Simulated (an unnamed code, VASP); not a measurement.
# Cross-check of ZrTeSe between VASP and the unnamed code, part 2 of 2

One calculation is typed for both programs; each brings its own data sets. How far apart do they land? Of the first pair: The structure shown is the start of the unnamed-code relaxation below; VASP solves that cell, so the two are compared at the walk's first step.

VASP 6.6.1 and the unnamed code.

So far. Step 4 (Side by side): The forces differ by 17 meV/Å r.m.s., which is 1.2 % of the r.m.s. force of 1.415 eV/Å (both taken over all components). Where the cell holds vacuum, a pressure given here is an average over it and none of the material. Step 5 (unnamed code: relaxation, PBEsol): This is the run of step 2 again, met here at its other cell.

## 6. VASP: single point, PBEsol, relaxed cell, pair 2

Level of this step: PBEsol; plane waves and PAW (Zr_sv, Se, Te) (VASP).

The same cell, functional, mesh and smearing now go to VASP, with its own data sets.

File INCAR:

```
SYSTEM = ZrTeSe
PREC = Accurate
ENCUT = 400
EDIFF = 1E-06
NELM = 120
ISMEAR = 0
SIGMA = 0.1
LREAL = .FALSE.
ALGO = Normal
GGA = PS
NBANDS = 18
LASPH = .TRUE.
LORBIT = 11
LWAVE = .FALSE.
LCHARG = .FALSE.
ISIF = 2
LDIPOL = .TRUE.
IDIPOL = 3
DIPOL = 0.5 0.5 0.332
LVHAR = .TRUE.
GGA_COMPAT = .FALSE.
NELMDL = -8
KPAR = 2
```

File POSCAR:

```
ZrTeSe
1.0
    3.8039552524      0.0000000000      0.0000000000
   -1.9019776262      3.2943218834      0.0000000000
    0.0000000000      0.0000000000     30.0000000000
Zr Se Te
1 1 1
Direct
    0.0000000000      0.0000000000      0.3366989245
    0.3333333333      0.6666666667      0.3864499765
    0.6666666667      0.3333333333      0.2735177657
```

File KPOINTS:

```
Automatic mesh
0
Gamma
6 6 1
0 0 0
```

The projector-augmented-wave data sets are Zr_sv, Se and Te (PBE family, release 64).

Command:

```bash
$ mpirun -np 2 vasp_std
```

Numbers of over 12 decimals in the logs are rounded to 6 here.

Log:

```text
[banner, memory and clock lines left out]
running    2 mpi-ranks, on    1 nodes
[...]
[... a notice as in an earlier step ...]

 LDA part: xc-table for (Slater+PW92), standard interpolation
 POSCAR, INCAR and KPOINTS ok, starting setup
[...]
entering main loop
       N       E                     dE             d eps       ncg     rms          rms(c)
DAV:   1     0.154533638062E+03    0.15453E+03   -0.87809E+03   316   0.777E+02
DAV:   2    -0.226913957409E+01   -0.15680E+03   -0.15433E+03   352   0.191E+02
DAV:   3    -0.199860094675E+02   -0.17717E+02   -0.17658E+02   448   0.625E+01
DAV:   4    -0.209466825984E+02   -0.96067E+00   -0.95948E+00   388   0.110E+01
[...]
DAV:  25    -0.196926017651E+02   -0.14390E-05   -0.16023E-08   240   0.471E-04    0.478E-04
DAV:  26    -0.196926039832E+02   -0.22181E-05   -0.50404E-08   254   0.528E-04    0.112E-04
DAV:  27    -0.196926043923E+02   -0.40910E-06   -0.46984E-09   224   0.235E-04
   1 F= -.19692604E+02 E0= -.19689800E+02  d E =-.560924E-02
```

From OUTCAR (step 6):

```text
  Total        0.0398979      0.0398979      0.0585774      0.0000000     -0.0000000      0.0000000
  in kB        0.1700348      0.1700348      0.2496421      0.0000000     -0.0000000      0.0000000
  external PRESSURE =       0.1965706 kB  Pullay stress =       0.0000000 kB

 POSITION                                       TOTAL-FORCE (eV/Angst)
 -----------------------------------------------------------------------------------
      0.00000      0.00000     10.10097         0.000000     -0.000000      0.008109
     -0.00000      2.19621     11.59350        -0.000000      0.000000      0.025313
      1.90198      1.09811      8.20553        -0.000000     -0.000000     -0.033422
 -----------------------------------------------------------------------------------
    total drift:                                0.000000     -0.000000      0.000044

  FREE ENERGIE OF THE ION-ELECTRON SYSTEM (eV)
  ---------------------------------------------------
  free  energy   TOTEN  =       -19.6926043923 eV

  energy  without entropy=      -19.6869951517  energy(sigma->0) =      -19.68979977

[... 1 part as in an earlier step ...]

[... 2 further parts left out ...]
[key lines of the parts left out:]
E-fermi :  -2.6183
```

The run ends at a pressure of 0.02 GPa, with forces up to 0.033 eV/Å.

## 7. Comparison

What differs besides the data sets and the points named for the pairs above, as far as they apply: the data sets hold 44 valence electrons in the unnamed code (on its default PAW (the set named soft_2) files) and 24 in VASP. Total energies have different zeros and are not compared.

The largest component of a force difference here is 28 meV/Å. Where the cell holds vacuum, a pressure given here is an average over it and none of the material.

## 8. VASP: zone-centre phonons, PBEsol

Second derivatives magnify differences that forces hide, and they need a tight electronic threshold.

Edit INCAR of step 6 so:

```diff
@@ -2,7 +2,7 @@
 PREC = Accurate
-ENCUT = 400
-EDIFF = 1E-06
+ENCUT = 500
+EDIFF = 1E-08
 NELM = 120
-ISMEAR = 0
-SIGMA = 0.1
+ISMEAR = 1
+SIGMA = 0.15
 LREAL = .FALSE.
@@ -20,2 +20,3 @@
 LVHAR = .TRUE.
+IBRION = 8
 GGA_COMPAT = .FALSE.
```

File POSCAR:

```
ZrTeSe
1.0
    3.8085566949      0.0000000000      0.0000000000
   -1.9042783474      3.2983068495      0.0000000000
    0.0000000000      0.0000000000     30.0000000000
Zr Se Te
1 1 1
Direct
    0.0000000000      0.0000000000      0.3366972933
    0.3333333333      0.6666666667      0.3863271965
    0.6666666667      0.3333333333      0.2736421770
```

File KPOINTS:

```
Automatic mesh
0
Gamma
12 12 1
0 0 0
```

Command:

```bash
$ mpirun -np 2 vasp_std
```

Log:

```text
[... set-up lines as in an earlier step ...]
 entering main loop
       N       E                     dE             d eps       ncg     rms          rms(c)
DAV:   1     0.173774690616E+03    0.17377E+03   -0.93060E+03   860   0.920E+02
DAV:   2    -0.534961425273E+00   -0.17431E+03   -0.17035E+03   936   0.208E+02
DAV:   3    -0.199214253400E+02   -0.19386E+02   -0.19302E+02  1206   0.664E+01
DAV:   4    -0.209510520701E+02   -0.10296E+01   -0.10270E+01  1048   0.122E+01
[...]
DAV:  29    -0.197043211045E+02   -0.31026E-07    0.76361E-10   616   0.399E-05    0.332E-05
DAV:  30    -0.197043211239E+02   -0.19332E-07    0.78674E-10   576   0.266E-05    0.143E-05
DAV:  31    -0.197043211313E+02   -0.74651E-08    0.83229E-10   556   0.196E-05
   1 F= -.19704321E+02 E0= -.19703211E+02  d E =-.333131E-02
 Linear response reoptimize wavefunctions to high precision
DAV:   1    -0.197043211323E+02   -0.99521E-09    0.84577E-10   614   0.733E-06
DAV:   2    -0.197043211323E+02    0.14552E-10    0.84294E-10   466   0.258E-06
 Linear response DOF=           6
 Linear response progress:
[...]
RMM:  13    -0.424809414479E-01   -0.40263E-07   -0.28837E-07  7042   0.150E-04    0.189E-05
RMM:  14    -0.424809456764E-01   -0.42285E-08    0.16183E-07  7172   0.905E-05    0.211E-05
RMM:  15    -0.424809530665E-01   -0.73901E-08   -0.94247E-08  6927   0.566E-05    0.193E-05
 first order change of Fermi-energy   0.21931E-03
 force on displaced ion       3 direction 1 :  -2.618   0.000  -0.001
 Linear response progress:
  Degree of freedom:   6/  6
       N       E                     dE             d eps       ncg     rms          rms(c)
RMM:   1    -0.912157583392E-01   -0.91216E-01   -0.39965E-02  1772   0.120E+00
RMM:   2    -0.762266119689E-01    0.14989E-01   -0.79786E-03  1400   0.417E-01    0.269E-01
RMM:   3    -0.741028071166E-01    0.21238E-02   -0.99736E-03  1308   0.307E-01    0.138E-01
RMM:   4    -0.729346452279E-01    0.11682E-02   -0.80038E-04  1210   0.140E-01    0.832E-02
[...]
RMM:  25    -0.733472686273E-01   -0.67784E-07   -0.10602E-08  1434   0.125E-05    0.111E-06
RMM:  26    -0.733472906969E-01   -0.22070E-07    0.49810E-08  1323   0.110E-05    0.164E-06
RMM:  27    -0.733472949135E-01   -0.42166E-08   -0.33270E-08  1129   0.104E-05    0.113E-06
 first order change of Fermi-energy  -0.98044E+00
 force on displaced ion       3 direction 3 :  -0.000  -0.000  -1.665
 Linear response finished
```

Hardware: 2 MPI ranks of Intel Xeon Platinum 8488C (Sapphire Rapids), shared host.

From OUTCAR (step 8):

```text
  Total        0.0640125      0.0640125      0.0828531      0.0000000     -0.0000000      0.0000000
  in kB        0.2721465      0.2721465      0.3522465      0.0000000     -0.0000000      0.0000000
  external PRESSURE =       0.2988465 kB  Pullay stress =       0.0000000 kB

 POSITION                                       TOTAL-FORCE (eV/Angst)
 -----------------------------------------------------------------------------------
      0.00000      0.00000     10.10092        -0.000000      0.000000      0.001014
     -0.00000      2.19887     11.58982         0.000000     -0.000000      0.027010
      1.90428      1.09944      8.20927        -0.000000      0.000000     -0.028023
 -----------------------------------------------------------------------------------
    total drift:                                0.000000     -0.000000      0.000159

[... 2 further parts left out ...]
```

## 9. The unnamed code: zone-centre phonons, PBEsol

The same cell, functional, mesh and smearing now go to the unnamed code, which takes its cutoff from its data sets.

The cell is taken from a series of runs on this material, whose earlier steps may have relaxed, scaled, displaced or heated it; both programs get it as it stands.

File input.yaml:

```yaml
crystal:
  lattice:
    - [3.8085566949, 0.0, 0.0]
    - [-1.9042783474, 3.2983068495, 0.0]
    - [0.0, 0.0, 30.0]
  atoms:
    - { symbol: Zr, position: [0.0, 0.0, 0.3366972933] }
    - { symbol: Se, position: [0.3333333333, 0.6666666667, 0.3863271965] }
    - { symbol: Te, position: [0.6666666667, 0.3333333333, 0.273642177] }
  periodic: [true, true, false]
kpoints:
  mp_grid: { grid: [12, 12, 1] }
hamiltonian:
  xc: pbesol
scf:
  occupations: { method: methfessel_paxton, width: 0.15 }
output:
  eigenvalues: true
phonons:
  method: dfpt
```

Command:

```bash
$ dft run input.yaml --threads 8 --pin off --max-ram 14336MiB --backend cpu --events-out ev --progress --plain --runs-dir out
```

Log:

```text
[...]
Crystal: 3 atoms, lattice volume = 376.854 Å³
Basis set: ecut = 420 eV, 7349 PW (Γ), exchange–correlation on 54×54×432 points (8 copies of the dense FFT grid, shifted against one another)
Bands: 27, of which v1, the nominal top of the filled ones, is band 22 counted from 1 (21 counted from 0)
Symmetry: 6 space group operations
k-points: 43 of 144 (irreducible under 2 space group operations, time reversal used)
[...]
ASR residual: 5.306e-5 → 0.000e0 eV/Å²; symmetrization residual: 5.548e-5 eV/Å²
  ASR residual per site (eV/Å²): 5.31e-5 2.16e-5 3.64e-5
  Γ frequencies (cm⁻¹): 0.00 0.00 0.00 97.35 97.35 150.43 150.43 153.96 247.20
  non-analytic LO–TO correction: not included (Born effective charges unavailable; polar crystals: no LO–TO splitting at Γ)
[key lines of the parts left out:]
SCF converged after 11 iterations
Free energy (F): -16457.606359 eV
Fermi energy:    -4.945669 eV
```

Run time: 99 s. Hardware: 8 threads of Arm Neoverse N1, shared host.

## 10. Side by side

What differs besides the data sets and the points named for the pairs above, as far as they apply: the data sets hold 44 valence electrons in the unnamed code (on its default PAW (the set named soft_2) files) and 24 in VASP; the cutoff is 420 eV in the unnamed code and 500 eV in VASP. Total energies have different zeros and are not compared.

Both answers:

| quantity | unnamed code | VASP | difference |
| --- | --- | --- | --- |
| frequency 1 of the sorted lists (cm⁻¹) | 0.0 | -142.6 | +142.6 |

That frequency is where the two lists differ most. Here are all the zone-centre modes by rising frequency (cm⁻¹; imaginary ones negative). Three are rigid translations and should lie at zero:

| program | modes |
| --- | --- |
| unnamed code | 0.0, 0.0, 0.0, 97.3, 97.3, 150.4, 150.4, 154.0, 247.2 |
| VASP | -142.6, -0.7, -0.7, 98.4, 98.4, 152.3, 152.3, 154.4, 347.9 |

Not compared: the zone-centre modes one by one (VASP has an acoustic mode far from zero). Where the cell holds vacuum, a pressure given here is an average over it and none of the material.

## 11. Summary of results

```json
{"r.m.s. force difference (single point, PBEsol, start cell, pair 1)": "1.2 % of the r.m.s. force", "r.m.s. force difference (single point, PBEsol, relaxed cell, pair 2)": "13 meV/Å", "difference in frequency 1 of the sorted lists (zone-centre phonons, PBEsol)": "143 cm⁻¹"}
```

What this shows: The r.m.s. force difference is 13 meV/Å (single point, PBEsol, relaxed cell, pair 2), beyond the 12 meV/Å picked in this series as the mark of a large difference. The data sets hold unlike numbers of valence electrons (44 in the unnamed code and 24 in VASP), so part of the differences may come from the potentials. What causes the difference of the single point, PBEsol, relaxed cell, pair 2 pair stays open here. What causes the difference of the zone-centre phonons, PBEsol pair stays open here. 2 further pairs of this series are not shown here. Such differences can come from data sets, numerical settings and the points named under the comparisons, not from the functional's error against experiment.

## Rerun: the dipole correction in a response run

The input of VASP's phonon run in step 8 combines linear response (IBRION = 8) with the dipole correction (LDIPOL). VASP doesn't warn of that, but in this version the combination can spoil the modes that move atoms along the normal. The modes show it: a free slab can be moved in any direction at no cost, so three of them must be zero, yet only two lie within 10 cm⁻¹ of zero.

The rerun leaves the dipole correction out. Changes to INCAR:

```diff
-LDIPOL = .TRUE.
-IDIPOL = 3
-DIPOL = 0.5 0.5 0.332
-LVHAR = .TRUE.
-KPAR = 2
+KPAR = 8
```

KPAR shares the k points among the ranks. Before and after:

| run | LDIPOL |
| --- | --- |
| first run | on |
| rerun | off |
| finite displacements | on |

The modes in cm⁻¹, with imaginary ones negative and each column sorted, so that a row need not be the same vibration throughout:

| no. | first run | rerun | finite displacements | unnamed code, unchanged |
| --- | --- | --- | --- | --- |
| 1 | -142.6 | 0.0 | 0.0 | 0.0 |
| 2 | -0.7 | 0.0 | 0.0 | 0.0 |
| 3 | -0.7 | 0.0 | 0.0 | 0.0 |
| 4 | 98.4 | 97.9 | 97.8 | 97.3 |
| 5 | 98.4 | 97.9 | 97.8 | 97.3 |
| 6 | 152.3 | 151.6 | 151.5 | 150.4 |
| 7 | 152.3 | 151.6 | 151.5 | 150.4 |
| 8 | 154.4 | 154.2 | 154.3 | 154.0 |
| 9 | 347.9 | 247.6 | 247.8 | 247.2 |

Finite displacements (IBRION = 6) are an independent check, and do work with the dipole correction. Row by row, the rerun and that check differ by at most 0.2 cm⁻¹. The first run was on 2 MPI ranks of Intel Xeon Platinum 8488C (Sapphire Rapids), shared host. The new runs used another build of VASP 6.6.1, on 8 MPI ranks of AMD EPYC (Zen 4) in a virtual machine, shared host.

Row by row, the first run and the rerun differ most at no. 1 (-142.6 against 0.0 cm⁻¹) and no. 9 (347.9 against 247.6 cm⁻¹). Row by row, the rerun and the unnamed code differ by at most 1.2 cm⁻¹. These values supersede the first ones. Other numbers and conclusions above still rest on the first settings, and may be off too.

[Lines on the potential files, build, host, timing and source positions are cut from VASP's logs without a mark.]

[Logs are printed without paths, hosts, clocks, repeated set-up lines and the standing remarks that a program may print on its own settings, such as how far it seeks lower states.]

[Hosts, paths, dates, database ids (printed as entryN), source tags and the programs' standing remarks are cut or masked in the printed files.]

[VASP runs that did not converge can be left out without a line of their own.]
